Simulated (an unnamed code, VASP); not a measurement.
# Cross-check of TeWSe between VASP and the unnamed code

One calculation is typed for both programs; each brings its own data sets. How far apart do they land? The cell is taken from a series of runs on this material, whose earlier steps may have relaxed, scaled, displaced or heated it; both programs get it as it stands. Other levels of theory on this material are compared in a session of their own.

Method: plane waves, with VASP 6.6.1 beside it; PBEsol, in the unnamed code.

## (1) Set-up

The cell holds 3 atoms: 1 W, 1 Se and 1 Te. Its edges and angles: a = 3.280 Å, b = 3.280 Å, c = 30.400 Å, α = 90.0°, β = 90.0°, γ = 120.0°. Vacuum lies along c.

## (2) the unnamed code: zone-centre phonons, PBEsol

The unnamed code runs on its PAW soft_1 files.

Second derivatives magnify differences that forces hide, and they need a tight electronic threshold.

Contents of input.yaml:

```yaml
crystal:
  lattice:
    - [3.279890137, 0.0, 0.0]
    - [-1.6399450685, 2.8404681803, 0.0]
    - [0.0, 0.0, 30.4]
  atoms:
    - { symbol: W, position: [0.3333333333, 0.6666666667, 0.3306500606] }
    - { symbol: Se, position: [0.6666666667, 0.3333333333, 0.3851883982] }
    - { symbol: Te, position: [0.6666666667, 0.3333333333, 0.2677141727] }
  periodic: [true, true, false]
kpoints:
  mp_grid: { grid: [9, 9, 1] }
hamiltonian:
  xc: pbesol
  pseudopotentials: { kind: paw, paw: { folder: soft_1 }, xc_functional: pbe }
scf:
  occupations: { method: fixed }
output:
  eigenvalues: true
phonons:
  method: dfpt
```

Run with:

```console
$ dft run input.yaml --threads 4 --pin off --max-ram 16384MiB --backend cpu --events-out ev --progress --plain --runs-dir out
```

Numbers of over 12 decimals in the logs are rounded to 6 here.

Log:

```text
Engine: dft, aarch64-unknown-linux-gnu
Pseudopotentials: kind: paw
Pseudopotential: W, paw, valence charge 14, recommended cutoff 420 eV (normal), soft_1/W.paw
Pseudopotential: Se, paw, valence charge 16, recommended cutoff 420 eV (normal), soft_1/Se.paw
Pseudopotential: Te, paw, valence charge 16, recommended cutoff 420 eV (normal), soft_1/Te.paw
Functional definition: PBEsol
  exchange = pbesol_x
  correlation = pbesol_c
Crystal: 3 atoms, lattice volume = 283.219 Å³
Basis set: ecut = 420 eV, 5681 PW (Γ), exchange–correlation on 48×48×432 points (8 copies of the dense FFT grid, shifted against one another)
Bands: 28, of which v1, the nominal top of the filled ones, is band 23 counted from 1 (22 counted from 0)
Symmetry: 6 space group operations
k-points: 25 of 81 (irreducible under 2 space group operations, time reversal used)
Non-local potential: W, projectors of the file, l = 0: 3, l = 1: 2, l = 2: 2, l = 3: 1
Non-local potential: Se, projectors of the file, l = 0: 2, l = 1: 2, l = 2: 3, l = 3: 1
Non-local potential: Te, projectors of the file, l = 0: 2, l = 1: 2, l = 2: 2, l = 3: 1
PAW form: soft (Blöchl's): semilocal exchange-correlation on the pseudo side does not see the compensation charge
PAW frozen core: W, regenerated for the run's functional, and the local potential with it (the file was generated under x = pbe(κ = 0.804, μ = 0.219515), c = pbe(β = 0.066725))
PAW frozen core: Se, regenerated for the run's functional, and the local potential with it (the file was generated under x = pbe(κ = 0.804, μ = 0.219515), c = pbe(β = 0.066725))
PAW frozen core: Te, regenerated for the run's functional, and the local potential with it (the file was generated under x = pbe(κ = 0.804, μ = 0.219515), c = pbe(β = 0.066725))
PAW one-centre angular grid: W, 590 points (default); XC on 64 Gauss nodes
PAW one-centre angular grid: Se, 590 points (default); XC on 64 Gauss nodes
PAW one-centre angular grid: Te, 590 points (default); XC on 64 Gauss nodes
Initial density: superposition of atomic densities (neutral atoms: chi_scale 0, normalization atom)
Initial wavefunctions: pseudopotential atomic-orbital guess
Functional: x = pbesol(κ = 0.804, μ = 0.123457), c = pbesol(β = 0.046)
SCF iter   1: F=—  HF=-22584.749664 eV  |F-HF|=—  |Δ(HF+E_count)|=         —  Δρ=1.57e-2  dr2=3.41e0  ethr=3.10e-3  ⟨swp⟩=7.6  Hψ=3617  notcnv=0  defer=71
preconditioner: auto → Resta (q_TF=auto, 2.015 Å⁻¹)  ε∞=2.2  [insulator: Δε(μ)=1.665 eV  Ē_g=8.673 eV  n_scr=18 (ndim 8)  ℏωp=9.4 eV  f_vac=0.747  ε∞_Penn≈2.2  vacuum switching on, ρ_ref=5.5e-3 e/Å³]
SCF iter   2: F=—  HF=-22584.842556 eV  |F-HF|=—  |Δ(HF+E_count)|=   9.29e-2  Δρ=1.73e-2  dr2=6.96e0  ethr=3.10e-3  ⟨swp⟩=6.4  Hψ=1947  notcnv=0  defer=72
SCF iter   3: F=—  HF=-22584.246325 eV  |F-HF|=—  |Δ(HF+E_count)|=   5.96e-1  Δρ=7.55e-3  dr2=3.37e-1  ethr=3.10e-3  ⟨swp⟩=4.4  Hψ=1505  notcnv=0  defer=72
SCF iter   4: F=—  HF=-22584.221260 eV  |F-HF|=—  |Δ(HF+E_count)|=   2.51e-2  Δρ=4.05e-3  dr2=2.01e-1  ethr=7.32e-4  ⟨swp⟩=4.1  Hψ=1344  notcnv=0  defer=75
SCF iter   5: F=—  HF=-22584.198559 eV  |F-HF|=—  |Δ(HF+E_count)|=   2.27e-2  Δρ=1.53e-3  dr2=5.38e-3  ethr=4.38e-4  ⟨swp⟩=3.2  Hψ=1084  notcnv=0  defer=73
SCF iter   6: F=—  HF=-22584.198233 eV  |F-HF|=—  |Δ(HF+E_count)|=   3.27e-4  Δρ=5.09e-4  dr2=2.02e-3  ethr=1.17e-5  ⟨swp⟩=4.9  Hψ=1783  notcnv=0  defer=75
SCF iter   7: F=—  HF=-22584.198227 eV  |F-HF|=—  |Δ(HF+E_count)|=   5.29e-6  Δρ=1.54e-4  dr2=5.71e-5  ethr=4.40e-6  ⟨swp⟩=2.8  Hψ=958  notcnv=0  defer=75
SCF iter   8: F=—  HF=-22584.198261 eV  |F-HF|=—  |Δ(HF+E_count)|=   3.39e-5  Δρ=4.17e-5  dr2=1.48e-5  ethr=1.24e-7  ⟨swp⟩=4.5  Hψ=1600  notcnv=0  defer=74
SCF iter   9: F=—  HF=-22584.198269 eV  |F-HF|=—  |Δ(HF+E_count)|=   7.43e-6  Δρ=7.99e-6  dr2=4.49e-7  ethr=3.21e-8  ⟨swp⟩=3.0  Hψ=1059  notcnv=0  defer=74
SCF iter  10: F=—  HF=-22584.198256 eV  |F-HF|=—  |Δ(HF+E_count)|=   1.24e-5  Δρ=2.43e-6  dr2=2.39e-8  ethr=9.76e-10  ⟨swp⟩=3.9  Hψ=1595  notcnv=0  defer=74
SCF iter  11: F=—  HF=-22584.198256 eV  |F-HF|=—  |Δ(HF+E_count)|=   2.02e-8  Δρ=6.93e-7  dr2=8.41e-9  ethr=5.19e-11  ⟨swp⟩=3.2  Hψ=1469  notcnv=0  defer=72
SCF iter  12: F=—  HF=-22584.198256 eV  |F-HF|=—  |Δ(HF+E_count)|=   1.74e-9  Δρ=3.01e-7  dr2=1.75e-9  ethr=1.83e-11  ⟨swp⟩=3.0  Hψ=1382  notcnv=0  defer=72
SCF iter  13: F=—  HF=-22584.198256 eV  |F-HF|=—  |Δ(HF+E_count)|=   1.34e-9  Δρ=1.13e-7  dr2=1.29e-10  ethr=3.81e-12  ⟨swp⟩=3.0  Hψ=974  notcnv=0  defer=71
SCF iter  14: F=—  HF=-22584.198256 eV  |F-HF|=—  |Δ(HF+E_count)|=  3.13e-10  Δρ=1.26e-7  dr2=1.87e-10  ethr=1.00e-12  ⟨swp⟩=28.7  Hψ=7638  notcnv=0
SCF iter  15: F=-22584.198256 eV  HF=-22584.198256 eV  |F-HF|=7.28e-12  |Δ(HF+E_count)|=  2.91e-11  Δρ=1.66e-8  dr2=3.75e-12  ethr=1.00e-12  ⟨swp⟩=8.8  Hψ=4084  notcnv=0
SCF 1 converged in 15 iterations: F = -22584.198256 eV  dr2 = 3.75e-12
  greatest PAW one-centre occupation: 1.000 electrons in one spin orbital (limit 2), on the Se atom at site 1 (counted from 0), in its partial waves of l = 2
DFPT response loops at Γ: preconditioner auto → none (the input reference at scf.mixing.eps_inf says where Resta's filter doesn't serve); β = 0.50; Broyden in place of MSR1
SCF converged after 15 iterations
Free energy (F): -22584.198256 eV
Harris-Foulkes:  -22584.198256 eV  (|F-HF|=7.28e-12)
Internal energy: -22584.198256 eV  (E = F + TS)
E sigma→0 (E₀):  -22584.198256 eV
Fermi energy:    -4.920558 eV
--- Per-component energies (eV) ---
  E_band       = -1529.745809
  E_kinetic    = 710.534449
  E_local      = -123578.120632  (includes V_loc(G=0)·N_el)
  E_nonlocal   = -305.731554
  E_hartree    = 61410.568616
  E_xc         = -473.842938
  E_vxc        = -425.838515  (∫ρ·V_xc dr)
  E_paw        = -15132.344434  (= ΣΔE_a)
  E_vpaw       = -751.726926  (= ΣTr[D̂ρ^β])
  E_aug_tail   = -0.000148  (compensation charges beyond the density's cutoff)
  E_ewald      = 54783.133263
  E_core_change = 1.605121  (= ΣΔE_core)
  E_smearing   = -0.000000  (= −TS)
  E_closure    = -0.000000  (closes the sum)
  Σ components = -22584.198256   (vs F -22584.198256, Δ=0.00e0)
--- Band table (eV; the first three rows and the last of 25) ---
  k-point 0: bands = [... 19 lower, -6.8295, -5.5056, -5.3955, -5.3955, -1.6397 (-1.6397°), -1.6397 (-1.6397°), -1.0035, -0.6278, ... 1 higher]
  k-point 1: bands = [... 19 lower, -6.7148, -5.8248, -5.6191, -5.3668, -2.2017, -1.6912 (-1.6912°), -1.6271 (-1.6271°), -0.7824, ... 1 higher]
  k-point 2: bands = [... 19 lower, -6.7581, -6.5093, -5.7110, -5.6923, -3.1314, -2.0538, -2.0488, -0.6320, ... 1 higher]
  k-point 24: bands = [... 19 lower, -8.3117, -7.5634, -6.5541, -5.3025, -3.3812, -2.1426, -1.9839, -0.5524, ... 1 higher]
  ° read free of the cell's end (the report's vacuum.weakly_bound_levels)
--- Phonons (Γ-DFPT): 6 representative perturbations + reference, on 25 of 81 k-points (Σ response iterations 24) ---
  k mesh reduced under 2 symmetry operations, with k and −k counted as one. Each operation leaves every solved perturbation unchanged. A smaller set is not used because it would not reduce the number of displacements times k-points to solve
  ASR residual: 5.163e-5 → 0.000e0 eV/Å²; symmetrization residual: 3.128e-5 eV/Å²
  ASR residual per site (eV/Å²): 3.38e-5 2.59e-5 5.16e-5
  Γ frequencies (cm⁻¹): 0.00 0.00 0.00 139.83 139.83 203.06 229.61 229.61 290.29
  non-analytic LO–TO correction: not included (Born effective charges unavailable; polar crystals: no LO–TO splitting at Γ)
```

Wall time 45 s (4 threads of Arm Neoverse V1, shared host); peak memory 1.2 GiB.

[end of part 1 of 2]

[Lines on the potential files, build, host, timing and source positions are cut from VASP's logs without a mark.]

[Logs are printed without paths, hosts, clocks, repeated set-up lines and the standing remarks that a program may print on its own settings, such as how far it seeks lower states.]

[Hosts, paths, dates, database ids (printed as entryN), source tags and the programs' standing remarks are cut or masked in the printed files.]

[VASP runs that did not converge can be left out without a line of their own.]
